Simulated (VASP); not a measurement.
# Si3Ge2 (P6/mmm) in VASP: relaxation of cell and atoms with PBE

Aim: the relaxation of cell and atoms of Si3Ge2 with PBE.

Program: VASP 6.6.1. These are calculated values, not measurements. Logs are shortened: lines on timing, memory, paths and dates and some standing lists are left out, and cuts for length are marked.

## 1. The cell of the first run

Symmetry: P6/mmm, No. 191, hexagonal system. The conventional cell has a = 2.716 Å, b = 2.716 Å, c = 13.441 Å, α = 90.00°, β = 90.00°, γ = 120.00°. Within 3.4 Å of Si (site symmetry 6mm) lie 7 Si at 2.61 to 2.72 Å and 1 Ge at 2.70 Å. Within 3.4 Å of Si (site symmetry 6/mmm) lie 8 Si at 2.61 to 2.72 Å. Ge (site symmetry 6mm) has 1 Si at 2.70 Å and 7 Ge at 2.72 to 2.81 Å within 3.6 Å.

## 2. Relaxation of cell and atoms, PBE

The input, INCAR:

```
PREC     = Accurate       # precision mode
ENCUT    = 600            # plane-wave cutoff, eV
EDIFF    = 1E-6           # SCF threshold, eV
ISMEAR   = 0              # smearing method
SIGMA    = 0.1            # smearing width, eV
LREAL    = False          # projectors in reciprocal space
LASPH    = True           # aspherical terms in the spheres
NELM     = 60             # most SCF steps
ALGO     = Normal         # electronic algorithm
ISIF     = 3              # what is computed and relaxed
LWAVE    = False          # write WAVECAR
LCHARG   = False          # write CHGCAR
GGA      = PE             # functional
IBRION   = 2              # ionic algorithm
NSW      = 100            # ionic steps
EDIFFG   = -0.01          # ionic threshold
```

The input, KPOINTS:

```
regular mesh
0
Gamma
  18 18 4
```

The input, POSCAR:

```
Si3Ge2
1.0
    2.7158932959      0.0000000000      0.0000000000
   -1.3579466479      2.3520325882      0.0000000000
    0.0000000000      0.0000000000     13.4406973839
Si Ge
3 2
Direct
    0.0000000000      0.0000000000      0.8057554535
    0.0000000000      0.0000000000      0.0000000000
    0.0000000000      0.0000000000      0.1942445465
    0.0000000000      0.0000000000      0.3953850563
    0.0000000000      0.0000000000      0.6046149437
```

Potentials or basis: VASP PAW PBE potentials, release 64 (Si, Ge_d).

Launch:

```bash
cat potpaw_PBE.64/Si/POTCAR potpaw_PBE.64/Ge_d/POTCAR > POTCAR
mpirun -np 1 vasp_std > vasp.out
```

OUTCAR:

```text
PREC = Accurate
   ENCUT = 600
   EDIFF = 1E-6
   ISMEAR = 0
   LREAL = False
   LASPH = True
   NELM = 60
   ISIF = 3
   GGA = PE
   IBRION = 2
   NSW = 100
   EDIFFG = -0.01

 ion  position               nearest neighbor table
   1  0.000  0.000  0.806-   2 2.61   5 2.70
   2  0.000  0.000  0.000-   1 2.61   3 2.61
   3  0.000  0.000  0.194-   2 2.61   4 2.70
   4  0.000  0.000  0.395-   3 2.70   5 2.81
   5  0.000  0.000  0.605-   1 2.70   4 2.81

  LATTYP: Found a hexagonal cell.
 ALAT       =     2.7158932959
 C/A-ratio  =     4.9489048057

  Lattice vectors:

 A1 = (   2.7158932959,   0.0000000000,   0.0000000000)
 A2 = (  -1.3579466479,   2.3520325882,   0.0000000000)
 A3 = (   0.0000000000,   0.0000000000,  13.4406973839)

Analysis of symmetry for initial positions (statically):
=====================================================================
 Subroutine PRICEL returns:
 Original cell was already a primitive cell.

 Routine SETGRP: Setting up the symmetry group for a
 hexagonal supercell.

 Subroutine GETGRP returns: Found 24 space group operations
 (whereof 24 operations were pure point group operations)
 out of a pool of 24 trial point group operations.

The static configuration has the point symmetry D_6h.

Analysis of symmetry for dynamics (positions and initial velocities):
=====================================================================
 Subroutine PRICEL returns:
 Original cell was already a primitive cell.

 Routine SETGRP: Setting up the symmetry group for a
 hexagonal supercell.

 Subroutine GETGRP returns: Found 24 space group operations
 (whereof 24 operations were pure point group operations)
 out of a pool of 24 trial point group operations.

The dynamic configuration has the point symmetry D_6h.

 Subroutine INISYM returns: Found 24 space group operations
 (whereof 24 operations are pure point group operations),
 and found     1 'primitive' translations

----------------------------------------------------------------------------------------

                                     Primitive cell

  volume of cell :      85.8574

  direct lattice vectors                    reciprocal lattice vectors
     2.715893296  0.000000000  0.000000000     0.368202978  0.212582089  0.000000000
    -1.357946648  2.352032588  0.000000000     0.000000000  0.425164177  0.000000000
     0.000000000  0.000000000 13.440697384     0.000000000  0.000000000  0.074400901

  length of vectors
     2.715893296  2.715893296 13.440697384     0.425164177  0.425164177  0.074400901

  position of ions in fractional coordinates (direct lattice)
     0.000000000  0.000000000  0.805755453
     0.000000000  0.000000000  0.000000000
     0.000000000  0.000000000  0.194244547
     0.000000000  0.000000000  0.395385056
     0.000000000  0.000000000  0.604614944

  ion indices of the primitive-cell ions
   primitive index   ion index
                 1           1
                 2           2
                 3           3
                 4           4
                 5           5

----------------------------------------------------------------------------------------

 KPOINTS: regular mesh

Automatic generation of k-mesh.
 Grid dimensions read from file:
 generate k-points for:   18   18    4

 Generating k-lattice:

  Cartesian coordinates                     Fractional coordinates (reciprocal lattice)
     0.020455721  0.011810116  0.000000000     0.055555556  0.000000000  0.000000000
     0.000000000  0.023620232  0.000000000     0.000000000  0.055555556  0.000000000
     0.000000000  0.000000000  0.018600225     0.000000000  0.000000000  0.250000000

  Length of vectors
     0.023620232  0.023620232  0.018600225

  Shift w.r.t. Gamma in fractional coordinates (k-lattice)
     0.000000000  0.000000000  0.000000000

 Subroutine IBZKPT returns following result:
 ===========================================

 Found    111 irreducible k-points:

 Following reciprocal coordinates:
            Coordinates               Weight
  0.000000  0.000000  0.000000      1.000000
  0.055556  0.000000  0.000000      6.000000
  0.111111  0.000000  0.000000      6.000000
  0.166667  0.000000  0.000000      6.000000
  0.222222  0.000000  0.000000      6.000000
  0.277778  0.000000  0.000000      6.000000
[... 16 lines left out ...]
  0.333333  0.111111  0.000000     12.000000
  0.388889  0.111111  0.000000     12.000000
 [... further k-points ...]
   k-points           NKPTS =    111   k-points in BZ     NKDIM =    111   number of bands    NBANDS=     24
   number of dos      NEDOS =    301   number of ions     NIONS =      5
   total plane-waves  NPLWV =  62208
   dimension x,y,z NGX =    24 NGY =   24 NGZ =  108
   dimension x,y,z NGXF=    48 NGYF=   48 NGZF=  216
   ions per type =               3   2
   NGX,Y,Z   is equivalent  to a cutoff of  14.69, 14.69, 13.36 a.u.
   NGXF,Y,Z  is equivalent  to a cutoff of  29.38, 29.38, 26.72 a.u.
 SYSTEM =  unknown system
   PREC   = accura    normal or accurate (medium, high low for compatibility)
   ISTART =      0    job   : 0-new  1-cont  2-samecut
   ICHARG =      2    charge: 1-file 2-atom 10-const
   ISPIN  =      1    spin polarized calculation?
   LNONCOLLINEAR =      F non collinear calculations
   LSORBIT =      F    spin-orbit coupling
   LASPH  =      T    aspherical Exc in radial PAW
   ENCUT  =  600.0 eV  44.10 Ry    6.64 a.u.   5.42  5.42 26.84*2*pi/ulx,y,z
   NELM   =     60;   NELMIN=  2; NELMDL= -5     # of ELM steps
   EDIFF  = 0.1E-05   stopping-criterion for ELM
   LREAL  =      F    real-space projection
   EDIFFG = -.1E-01   stopping-criterion for IOM
   NSW    =    100    number of steps for IOM
   IBRION =      2    ionic relax: 0-MD 1-quasi-New 2-CG
   NFREE  =      1    steps in history (QN), initial steepest desc. (CG)
   ISIF   =      3    stress and relaxation
   ISYM   =      2    0-nonsym 1-usesym 2-fastsym
   POTIM  = 0.5000    time-step for ionic-motion
   TEBEG  =    0.0;   TEEND  =   0.0 temperature during run
   PSTRESS=    0.0 pullay stress
   NELECT =      40.0000    total number of electrons
   NUPDOWN=      -1.0000    fix difference up-down
   EMIN   =  10.00;   EMAX   =-10.00  energy-range for DOS
   EFERMI =   0.00;   METHOD = LEGACY
   ISMEAR =     0;   SIGMA  =   0.10  broadening in eV -4-tet -1-fermi 0-gaus
   EFERMI_NEDOS =   21; number of points for ismear=-14 and -15
   IALGO  =     38    algorithm
   IMIX   =      4    mixing-type and parameters
     AMIX     =   0.40;   BMIX     =  1.00
     AMIX_MAG =   1.60;   BMIX_MAG =  1.00
  volume/ion in A,a.u.               =      17.17       115.88
  Fermi-wavevector in a.u.,A,eV,Ry     =   1.269119  2.398286 21.914388  1.610662
  Thomas-Fermi vector in A             =   2.402177
   LORBIT       =      0    0 simple, 1 ext, 2 COOP (PROOUT), +10 PAW based schemes
   GGA     = PE    functional components
   LHFCALC =     F    Hartree Fock is set to
   AEXX    =    0.0000 exact exchange contribution
   IVDW    =     0    specifies the selected vdW correction
   LEPSILON=     F    determine dielectric tensor
   LRPA    =     F    only Hartree local field effects (RPA)
 conjugate gradient relaxation of ions
 non-spin polarized calculation
 Gauss-broadening in eV      SIGMA  =   0.10
  energy-cutoff  :      600.00
  volume of cell :       85.86
 maximum number of plane-waves:      2945
 NGX is ok and might be reduce to    24
   NGX = 11   NGY = 11   NGZ = 53

--------------------------------------- Ionic step        1  -------------------------------------------

 number of electron      40.0000023 magnetization

 Free energy of the ion-electron system (eV)
  ---------------------------------------------------
  ext. energy  EPLUGINS =         0.00000000
  ---------------------------------------------------
  free energy    TOTEN  =       -23.47579794 eV

  energy without entropy =      -23.46588786  energy(sigma->0) =      -23.47084290

------------------------ aborting loop because EDIFF is reached ----------------------------------------

  FORCE on cell =-STRESS in cart. coord.  units (eV):
  Direction    XX          YY          ZZ          XY          YZ          ZX
  --------------------------------------------------------------------------------------
  -------------------------------------------------------------------------------------
  Total        1.1727012      1.1727012     -4.8509471      0.0000000      0.0000000      0.0000000
  in kB       21.8836677     21.8836677    -90.5230720      0.0000000      0.0000000      0.0000000
  external PRESSURE =     -15.5852455 kB  Pullay stress =       0.0000000 kB
[... 98 lines left out ...]
  FREE ENERGIE OF THE ION-ELECTRON SYSTEM (eV)
  ---------------------------------------------------
  free  energy   TOTEN  =       -23.6332507390 eV

  energy  without entropy=      -23.6241282719  energy(sigma->0) =      -23.62868951

[... ionic steps 4 to 15 ...]

--------------------------------------- Ionic step       16  -------------------------------------------

 number of electron      39.9999989 magnetization

------------------------ aborting loop because EDIFF is reached ----------------------------------------

  FORCE on cell =-STRESS in cart. coord.  units (eV):
  Direction    XX          YY          ZZ          XY          YZ          ZX
  --------------------------------------------------------------------------------------
  -------------------------------------------------------------------------------------
  Total       -0.0083680     -0.0083680     -0.0960314     -0.0000000     -0.0000000     -0.0000000
  in kB       -0.1593097     -0.1593097     -1.8282438     -0.0000000     -0.0000000     -0.0000000
  external PRESSURE =      -0.7156211 kB  Pullay stress =       0.0000000 kB
[... 63 lines left out ...]
  energy  without entropy=      -23.6340999620  energy(sigma->0) =      -23.63815355

--------------------------------------- Ionic step       18  -------------------------------------------

 number of electron      39.9999990 magnetization

 Free energy of the ion-electron system (eV)
  ---------------------------------------------------
  ext. energy  EPLUGINS =         0.00000000
  ---------------------------------------------------
  free energy    TOTEN  =       -23.64224818 eV

  energy without entropy =      -23.63406734  energy(sigma->0) =      -23.63815776

 E-fermi :   8.0111     XC(G=0): -11.0377

 val. band max:        7.9760170273   @ k =   0.2778   0.2778   0.2500
 cond. band min:       8.0164515139   @ k =   0.3889   0.0000   0.2500
 fundamental gap:      0.0404344866
 Fermi energy:         8.0111063843

 k-point     1 :       0.0000    0.0000    0.0000
  band No.  band energies     occupation
      1     -16.7923      2.00000
      2     -16.7566      2.00000
      3     -16.7566      2.00000
      4     -16.7523      2.00000
      5     -16.7523      2.00000
      6     -16.7082      2.00000
[... 637 lines left out ...]
     23       9.5658      0.00000
     24      10.3606      0.00000

 [... further k-points ...]
[... 5 lines left out ...]
  --------------------------------------------------------------------------------------
  -------------------------------------------------------------------------------------
  Total       -0.0036290     -0.0036290     -0.0362881     -0.0000000      0.0000000      0.0000000
  in kB       -0.0691471     -0.0691471     -0.6914249     -0.0000000      0.0000000      0.0000000
  external PRESSURE =      -0.2765730 kB  Pullay stress =       0.0000000 kB
[... 20 lines left out ...]
  FREE ENERGIE OF THE ION-ELECTRON SYSTEM (eV)
  ---------------------------------------------------
  free  energy   TOTEN  =       -23.6422481756 eV

  energy  without entropy=      -23.6340673408  energy(sigma->0) =      -23.63815776

 reached required accuracy - stopping structural energy minimisation
```

Run time: 48 min. Hardware: 1 thread of Intel Xeon Platinum 8488C (Sapphire Rapids), shared host; peak memory 0.42 GiB.

What came out:

```yaml
Free_energy: -23.6422 eV
Relaxed_volume: 16.82 Å³/atom
Relaxed_cell: a = 2.757 Å, b = 2.757 Å, c = 12.776 Å, α = 90.00°, β = 90.00°, γ = 120.00°
Space_group_after_relaxing_to_0.05_Å: P6/mmm (No. 191)
Energy_gained_by_relaxing: 33.3 meV/atom
Ionic_steps: 18
Pressure_after_relaxing: 0.0 GPa
Largest_force_after_relaxing: 0.005 eV/Å
```

Forces on the atoms (eV/Å):
```
Si   0.000  0.000  0.005
Si   0.000  0.000  0.000
Si   0.000  0.000 -0.005
Ge   0.000  0.000 -0.003
Ge   0.000  0.000  0.003
```

Step by step:
| step | energy change (eV) | largest force (eV/Å) | pressure (GPa) | volume (Å³) |
| --- | --- | --- | --- | --- |
| 1 | 0.0000 | 0.2082 | -1.56 | 85.86 |
| 2 | -0.1560 | 0.1937 | 0.26 | 83.70 |
| 3 | -0.1575 | 0.1974 | 0.48 | 83.51 |
| 4 | -0.1575 | 0.1981 | 0.60 | 83.45 |
| 5 | -0.1620 | 0.1303 | -0.12 | 84.16 |
| 6 | -0.1625 | 0.0884 | -0.53 | 84.60 |
| 7 | -0.1654 | 0.0700 | -0.32 | 84.37 |
| 8 | -0.1658 | 0.0656 | 0.02 | 84.23 |
| 9 | -0.1658 | 0.0667 | -0.19 | 84.26 |
| 10 | -0.1658 | 0.0651 | -0.03 | 84.25 |
| 11 | -0.1664 | 0.0257 | 0.05 | 84.18 |
| 12 | -0.1664 | 0.0176 | 0.00 | 84.17 |
| 13 | -0.1664 | 0.0101 | 0.07 | 84.14 |
| 14 | -0.1664 | 0.0122 | -0.07 | 84.16 |
| 15 | -0.1664 | 0.0067 | 0.07 | 84.15 |
| 16 | -0.1664 | 0.0109 | -0.07 | 84.16 |
| 17 | -0.1664 | 0.0065 | 0.32 | 84.02 |
| 18 | -0.1665 | 0.0046 | -0.03 | 84.09 |

Final structure:
```
Si Ge
1.0
     2.75676    0.00000    0.00000
    -1.37838    2.38743    0.00000
     0.00000    0.00000   12.77617
Si Ge
3 2
Direct
  0.00000 0.00000 0.80912
  0.00000 0.00000 0.00000
  0.00000 0.00000 0.19088
  0.00000 0.00000 0.39292
  0.00000 0.00000 0.60708
```

Caveat: the bands computed are all filled at some k points, so no gap is given.

Refining the calculation:

There is a warning in the output of the VASP run above:

```
Your highest band is occupied at some k-points! Unless you are
performing a calculation for an insulator or semiconductor, without
unoccupied bands, you have included TOO FEW BANDS!! Please increase
the parameter NBANDS in file INCAR to ensure that the highest band
is unoccupied at all k-points. It is always recommended to include
a few unoccupied bands to accelerate the convergence of
molecular-dynamics runs (even for insulators or semiconductors),
since the presence of unoccupied bands improves wavefunction
prediction and helps to suppress 'band-crossings'.
```

With 24 bands the highest one wasn't always empty. A run without an empty band can't tell whether further states should be occupied, and if they should, its results are off.

The run was repeated with this line in the INCAR, and nothing else changed:

```
NBANDS = 34
```

The warning no longer appears.

|  | first run | second run |
| --- | --- | --- |
| energy per atom, σ → 0 (eV) | -4.7276 | -4.7326 |
| relaxed volume per atom (Å³) | 16.82 | 16.85 |
| relaxed length of the first cell vector (Å) | 2.757 | 2.754 |
| relaxed length of the third cell vector (Å) | 12.776 | 12.827 |

With the change the energy per atom falls by 0.0050 eV. As far as this setting goes, the second run's values are the better ones. But the second run ends far from its input cell, whose plane waves it kept, so it should be relaxed again from there. The other settings and the input cell are as before, and weren't tested.

Both runs used VASP 6.6.1, the later one in a build with local bug fixes that don't change this comparison. The second took 29 min on one core of an Intel Xeon Platinum 8259CL, on a shared host.
